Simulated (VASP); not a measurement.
# ZnCu2SnS4 (I-4) in VASP: single point with PBE

Aim: the single point of ZnCu2SnS4 with PBE.

All numbers are computed with VASP 6.6.1; they aren't measurements. Logs are shortened: lines on timing, memory, paths and dates and some standing lists are left out, and cuts for length are marked.

### Step 1. Starting point

The structure is tetragonal, space group I-4 (No. 82). The conventional cell has a = 5.474 Å, b = 5.474 Å, c = 10.929 Å, α = 90.00°, β = 90.00°, γ = 90.00°. Zn (site symmetry -4) has 4 S at 2.37 Å as nearest neighbours. Cu (site symmetry -4) is surrounded by 4 S at 2.32 Å. Around Cu (site symmetry -4) lie 4 S at 2.32 Å. Around Sn (site symmetry -4) lie 4 S at 2.47 Å. S (site symmetry 1) has 2 Cu at 2.32 Å and 1 Zn at 2.37 Å and 1 Sn at 2.47 Å as nearest neighbours.

### Step 2. Single point, PBE

INCAR

```
SYSTEM = ZnCu2SnS4
PREC = Normal
ENCUT = 450
EDIFF = 1E-6
ISMEAR = 1
SIGMA = 0.1
LREAL = Auto
LASPH = .TRUE.
NELM = 80
ALGO = Normal
ISIF = 2
LWAVE = .FALSE.
LCHARG = .FALSE.
GGA = PE
NBANDS = 46
ICORELEVEL = 1
```

KPOINTS

```
regular mesh
0
G
  6 6 6
  0 0 0
```

POSCAR

```
ZnCu2SnS4
1.0
    0.0000000000     -5.4739640000      0.0000000000
   -5.4739640000      0.0000000000      0.0000000000
    2.7369820000      2.7369820000     -5.4646820000
Zn Cu Sn S
1 2 1 4
Direct
    0.7500000000      0.2500000000      0.5000000000
    0.0000000000      0.0000000000      0.0000000000
    0.2500000000      0.7500000000      0.5000000000
    0.5000000000      0.5000000000      0.0000000000
    0.6287320000      0.1051070000      0.7414250000
    0.8948930000      0.8873070000      0.2585750000
    0.1126930000      0.6363180000      0.7414250000
    0.3636820000      0.3712680000      0.2585750000
```

Potentials or basis: VASP PAW PBE potentials, release 64 (Zn, Cu, Sn_d, S).

The run is started by

```bash
$ cat potpaw_PBE.64/Zn/POTCAR potpaw_PBE.64/Cu/POTCAR potpaw_PBE.64/Sn_d/POTCAR potpaw_PBE.64/S/POTCAR > POTCAR
$ mpirun -np 1 vasp_std > vasp.out
```

OUTCAR:

```text
SYSTEM = ZnCu2SnS4
   PREC = Normal
   ENCUT = 450
   EDIFF = 1E-6
   ISMEAR = 1
   LREAL = Auto
   LASPH = .TRUE.
   NELM = 80
   ISIF = 2
   GGA = PE

 ion  position               nearest neighbor table
   1  0.750  0.250  0.500-   5 2.37   6 2.37   7 2.37   8 2.37
   2  0.000  0.000  0.000-   5 2.32   6 2.32   7 2.32   8 2.32
   3  0.250  0.750  0.500-   6 2.32   7 2.32   5 2.32   8 2.32
   4  0.500  0.500  0.000-   5 2.47   6 2.47   7 2.47   8 2.47
   5  0.629  0.105  0.741-   3 2.32   2 2.32   1 2.37   4 2.47
   6  0.895  0.887  0.259-   3 2.32   2 2.32   1 2.37   4 2.47
   7  0.113  0.636  0.741-   3 2.32   2 2.32   1 2.37   4 2.47
   8  0.364  0.371  0.259-   3 2.32   2 2.32   1 2.37   4 2.47

  LATTYP: Found a body centered tetragonal cell.
 ALAT       =     5.4739640000
 C/A-ratio  =     1.9966086733

  Lattice vectors:

 A1 = (   2.7369820000,  -2.7369820000,   5.4646820000)
 A2 = (  -2.7369820000,   2.7369820000,   5.4646820000)
 A3 = (  -2.7369820000,  -2.7369820000,  -5.4646820000)

Analysis of symmetry for initial positions (statically):
=====================================================================
 Subroutine PRICEL returns:
 Original cell was already a primitive cell.

 Routine SETGRP: Setting up the symmetry group for a
 body centered tetragonal supercell.

 Subroutine GETGRP returns: Found  4 space group operations
 (whereof  4 operations were pure point group operations)
 out of a pool of 16 trial point group operations.

The static configuration has the point symmetry S_4 .

Analysis of symmetry for dynamics (positions and initial velocities):
=====================================================================
 Subroutine PRICEL returns:
 Original cell was already a primitive cell.

 Routine SETGRP: Setting up the symmetry group for a
 body centered tetragonal supercell.

 Subroutine GETGRP returns: Found  4 space group operations
 (whereof  4 operations were pure point group operations)
 out of a pool of 16 trial point group operations.

The dynamic configuration has the point symmetry S_4 .

 Subroutine INISYM returns: Found  4 space group operations
 (whereof  4 operations are pure point group operations),
 and found     1 'primitive' translations

----------------------------------------------------------------------------------------

                                     Primitive cell

  volume of cell :     163.7453

  direct lattice vectors                    reciprocal lattice vectors
     0.000000000 -5.473964000  0.000000000     0.000000000 -0.182682970 -0.091496632
    -5.473964000  0.000000000  0.000000000    -0.182682970  0.000000000 -0.091496632
     2.736982000  2.736982000 -5.464682000     0.000000000  0.000000000 -0.182993265

  length of vectors
     5.473964000  5.473964000  6.696632758     0.204315201  0.204315201  0.182993265

  position of ions in fractional coordinates (direct lattice)
     0.750000000  0.250000000  0.500000000
     0.000000000  0.000000000  0.000000000
     0.250000000  0.750000000  0.500000000
     0.500000000  0.500000000  0.000000000
     0.628732000  0.105107000  0.741425000
     0.894893000  0.887307000  0.258575000
     0.112693000  0.636318000  0.741425000
     0.363682000  0.371268000  0.258575000

  ion indices of the primitive-cell ions
   primitive index   ion index
                 1           1
                 2           2
                 3           3
                 4           4
                 5           5
                 6           6
                 7           7
                 8           8

----------------------------------------------------------------------------------------

 KPOINTS: regular mesh

Automatic generation of k-mesh.
 Grid dimensions read from file:
 generate k-points for:    6    6    6

 Generating k-lattice:

  Cartesian coordinates                     Fractional coordinates (reciprocal lattice)
     0.000000000 -0.030447162 -0.015249439     0.166666667  0.000000000  0.000000000
    -0.030447162  0.000000000 -0.015249439     0.000000000  0.166666667  0.000000000
     0.000000000  0.000000000 -0.030498877     0.000000000  0.000000000  0.166666667

  Length of vectors
     0.034052533  0.034052533  0.030498877

  Shift w.r.t. Gamma in fractional coordinates (k-lattice)
     0.000000000  0.000000000  0.000000000

 Subroutine IBZKPT returns following result:
 ===========================================

 Found     36 irreducible k-points:

 Following reciprocal coordinates:
            Coordinates               Weight
  0.000000  0.000000  0.000000      1.000000
  0.166667  0.000000  0.000000      8.000000
  0.333333  0.000000  0.000000      8.000000
  0.500000  0.000000  0.000000      4.000000
  0.166667  0.166667  0.000000      8.000000
  0.333333  0.166667 -0.000000      8.000000
[... 16 lines left out ...]
  0.166667  0.166667  0.166667      8.000000
  0.333333  0.166667  0.166667      8.000000
 [... further k-points ...]
   k-points           NKPTS =     36   k-points in BZ     NKDIM =     36   number of bands    NBANDS=     46
   number of dos      NEDOS =    301   number of ions     NIONS =      8
   total plane-waves  NPLWV =  28224
   dimension x,y,z NGX =    28 NGY =   28 NGZ =   36
   dimension x,y,z NGXF=    56 NGYF=   56 NGZF=   72
   ions per type =               1   2   1   4
   NGX,Y,Z   is equivalent  to a cutoff of   8.50,  8.50,  8.94 a.u.
   NGXF,Y,Z  is equivalent  to a cutoff of  17.01, 17.01, 17.87 a.u.
 SYSTEM =  ZnCu2SnS4
   PREC   = normal    normal or accurate (medium, high low for compatibility)
   ISTART =      0    job   : 0-new  1-cont  2-samecut
   ICHARG =      2    charge: 1-file 2-atom 10-const
   ISPIN  =      1    spin polarized calculation?
   LNONCOLLINEAR =      F non collinear calculations
   LSORBIT =      F    spin-orbit coupling
   LASPH  =      T    aspherical Exc in radial PAW
   ENCUT  =  450.0 eV  33.07 Ry    5.75 a.u.   9.47  9.47 11.58*2*pi/ulx,y,z
   NELM   =     80;   NELMIN=  2; NELMDL= -5     # of ELM steps
   EDIFF  = 0.1E-05   stopping-criterion for ELM
   LREAL  =      T    real-space projection
   EDIFFG = 0.1E-04   stopping-criterion for IOM
   NSW    =      0    number of steps for IOM
   IBRION =     -1    ionic relax: 0-MD 1-quasi-New 2-CG
   NFREE  =      0    steps in history (QN), initial steepest desc. (CG)
   ISIF   =      2    stress and relaxation
   ISYM   =      2    0-nonsym 1-usesym 2-fastsym
   POTIM  = 0.5000    time-step for ionic-motion
   TEBEG  =    0.0;   TEEND  =   0.0 temperature during run
   PSTRESS=    0.0 pullay stress
   NELECT =      72.0000    total number of electrons
   NUPDOWN=      -1.0000    fix difference up-down
   EMIN   =  10.00;   EMAX   =-10.00  energy-range for DOS
   EFERMI =   0.00;   METHOD = LEGACY
   ISMEAR =     1;   SIGMA  =   0.10  broadening in eV -4-tet -1-fermi 0-gaus
   EFERMI_NEDOS =   21; number of points for ismear=-14 and -15
   IALGO  =     38    algorithm
   IMIX   =      4    mixing-type and parameters
     AMIX     =   0.40;   BMIX     =  1.00
     AMIX_MAG =   1.60;   BMIX_MAG =  1.00
  volume/ion in A,a.u.               =      20.47       138.13
  Fermi-wavevector in a.u.,A,eV,Ry     =   1.244885  2.352492 21.085491  1.549740
  Thomas-Fermi vector in A             =   2.379132
   LORBIT       =      0    0 simple, 1 ext, 2 COOP (PROOUT), +10 PAW based schemes
   GGA     = PE    functional components
   LHFCALC =     F    Hartree Fock is set to
   AEXX    =    0.0000 exact exchange contribution
   IVDW    =     0    specifies the selected vdW correction
   LEPSILON=     F    determine dielectric tensor
   LRPA    =     F    only Hartree local field effects (RPA)
 non-spin polarized calculation
 Methfessel and Paxton  Order N= 1 SIGMA  =   0.10
  energy-cutoff  :      450.00
  volume of cell :      163.75
 maximum number of plane-waves:      3578
   NGX = 19   NGY = 19   NGZ = 23

 number of electron      71.9999880 magnetization

 Free energy of the ion-electron system (eV)
  ---------------------------------------------------
  ext. energy  EPLUGINS =         0.00000000
  ---------------------------------------------------
  free energy    TOTEN  =       -32.60011071 eV

  energy without entropy =      -32.60087669  energy(sigma->0) =      -32.60036604

 the core state eigenenergies are
   1-  1s  -9516.5893  2s  -1150.1063  2p   -995.7585  3s   -121.2593  3p    -75.4289

   2-  1s  -8842.8681  2s  -1055.1322  2p   -909.5933  3s   -107.0257  3p    -64.4169

   3-  1s  -8842.8511  2s  -1055.1179  2p   -909.5788  3s   -107.0101  3p    -64.4013

   4-  1s -28998.7817  2s  -4370.2520  2p  -3921.8718  3s   -836.5289  3p   -690.0761
       3d   -464.7826  4s   -125.5209  4p    -81.3084
   5-  1s  -2395.3639  2s   -201.3763  2p   -146.1539
   6-  1s  -2395.3639  2s   -201.3763  2p   -146.1539
   7-  1s  -2395.3639  2s   -201.3763  2p   -146.1539
   8-  1s  -2395.3639  2s   -201.3763  2p   -146.1539

 E-fermi :   4.6772     XC(G=0):  -9.6862

 val. band max:        4.6721545782   @ k =   0.0000   0.0000   0.0000
 cond. band min:       4.7491651946   @ k =   0.0000   0.0000   0.0000
 fundamental gap:      0.0770106164
 Fermi energy:         4.6771980704

 k-point     1 :       0.0000    0.0000    0.0000
  band No.  band energies     occupation
      1     -17.5803      2.00000
      2     -17.5767      2.00000
      3     -17.5766      2.00000
      4     -17.5095      2.00000
      5     -17.5050      2.00000
      6      -9.7005      2.00000
[... 38 lines left out ...]
     45       9.9581      0.00000
     46      10.2768      0.00000

 k-point     2 :       0.1667    0.0000    0.0000
  band No.  band energies     occupation
      1     -17.5804      2.00000
      2     -17.5768      2.00000
      3     -17.5766      2.00000
      4     -17.5094      2.00000
      5     -17.5049      2.00000
      6      -9.6109      2.00000
[... 1070 lines left out ...]
 k-point    24 :       0.3333    0.1667    0.1667
  band No.  band energies     occupation
      1     -17.5807      2.00000
      2     -17.5769      2.00000
      3     -17.5766      2.00000
      4     -17.5090      2.00000
      5     -17.5048      2.00000
      6      -9.0801      2.00000
[... 38 lines left out ...]
     45      10.4258      0.00000
     46      10.6580      0.00000

 [... further k-points ...]

------------------------ aborting loop because EDIFF is reached ----------------------------------------

  FORCE on cell =-STRESS in cart. coord.  units (eV):
  Direction    XX          YY          ZZ          XY          YZ          ZX
  --------------------------------------------------------------------------------------
  -------------------------------------------------------------------------------------
  Total       -0.1456022     -0.1456022     -0.1011743     -0.0000002      0.0000000     -0.0000000
  in kB       -1.4246554     -1.4246554     -0.9899470     -0.0000020      0.0000000     -0.0000000
  external PRESSURE =      -1.2797526 kB  Pullay stress =       0.0000000 kB

 VOLUME and BASIS-vectors are now :
 -----------------------------------------------------------------------------
  energy-cutoff  :      450.00
  volume of cell :      163.75
      direct lattice vectors                 reciprocal lattice vectors
     0.000000000 -5.473964000  0.000000000     0.000000000 -0.182682970 -0.091496632
    -5.473964000  0.000000000  0.000000000    -0.182682970  0.000000000 -0.091496632
     2.736982000  2.736982000 -5.464682000     0.000000000  0.000000000 -0.182993265

 POSITION                                       TOTAL-FORCE (eV/Angst)
 -----------------------------------------------------------------------------------
      0.00000     -2.73698     -2.73234        -0.000000      0.000000      0.000000
      0.00000      0.00000      0.00000        -0.000000      0.000000      0.000000
     -2.73698      0.00000     -2.73234        -0.000000      0.000000      0.000000
     -2.73698     -2.73698      0.00000        -0.000000      0.000000      0.000000
      1.45391     -1.41239     -4.05165        -0.002682     -0.000845     -0.011625
     -4.14937     -4.19090     -1.41303        -0.000845      0.002682      0.011625
     -1.45391      1.41239     -4.05165         0.002682      0.000845     -0.011625
     -1.32459     -1.28307     -1.41303         0.000845     -0.002682      0.011625
 -----------------------------------------------------------------------------------
    total drift:                               -0.000157     -0.000110     -0.000109

  FREE ENERGIE OF THE ION-ELECTRON SYSTEM (eV)
  ---------------------------------------------------
  free  energy   TOTEN  =       -32.6001107106 eV

  energy  without entropy=      -32.6008766867  energy(sigma->0) =      -32.60036604
```

It took 73 s on 1 thread of Intel Xeon 6975P-C (Granite Rapids), shared host; peak memory 0.26 GiB.

What came out:

| Item | Value |
| --- | --- |
| Free energy | -32.6001 eV |
| Pressure | -0.1 GPa |
| Largest force | 0.012 eV/Å |
| Band gap on the k mesh | 0.08 eV, direct |

Forces on the atoms (eV/Å):
```
Zn   0.000  0.000  0.000
Cu   0.000  0.000  0.000
Cu   0.000  0.000  0.000
Sn   0.000  0.000  0.000
S   -0.003 -0.001 -0.012
S   -0.001  0.003  0.012
S    0.003  0.001 -0.012
S    0.001 -0.003  0.012
```

Core levels (eV, on the scale of the bands):
```tsv
atom	levels
1 Zn	1s -9516.6, 2s -1150.1, 2p -995.8, 3s -121.3, 3p -75.4
2 Cu	1s -8842.9, 2s -1055.1, 2p -909.6, 3s -107.0, 3p -64.4
3 Cu	1s -8842.9, 2s -1055.1, 2p -909.6, 3s -107.0, 3p -64.4
4 Sn	1s -28998.8, 2s -4370.3, 2p -3921.9, 3s -836.5, 3p -690.1, 3d -464.8, 4s -125.5, 4p -81.3
5 S	1s -2395.4, 2s -201.4, 2p -146.2
6 S	1s -2395.4, 2s -201.4, 2p -146.2
```

Caveat: spin-orbit coupling is left out, which moves the levels of the heavy elements. A k mesh can miss the band edges.

A second look at the settings:

The output of the VASP run above holds a warning:

```
You have a (more or less) 'small supercell' and for smaller cells
it is recommended to use the reciprocal-space projection scheme!
The real-space optimization is not efficient for small cells and it
is also less accurate ...
Therefore, set LREAL=.FALSE. in the INCAR file.
```

LREAL = Auto evaluates the projectors on a real-space grid. That approximation is meant to save time in large cells, and LREAL = .FALSE. avoids its error.

So the calculation was run again with this line in the INCAR, all else as before:

```
LREAL = .FALSE.
```

The warning no longer appears.

|  | first run | second run |
| --- | --- | --- |
| energy per atom, σ → 0 (eV) | -4.0750 | -4.0746 |
| pressure (GPa) | -0.13 | -0.13 |
| largest force on an atom (eV/Å) | 0.012 | 0.005 |

Here the changes are small in absolute terms, which could only be known by checking.

Both runs used VASP 6.6.1, the later one in a build with local bug fixes. The second took 185 s on one core of an Intel Xeon Platinum 8375C, on a shared host.
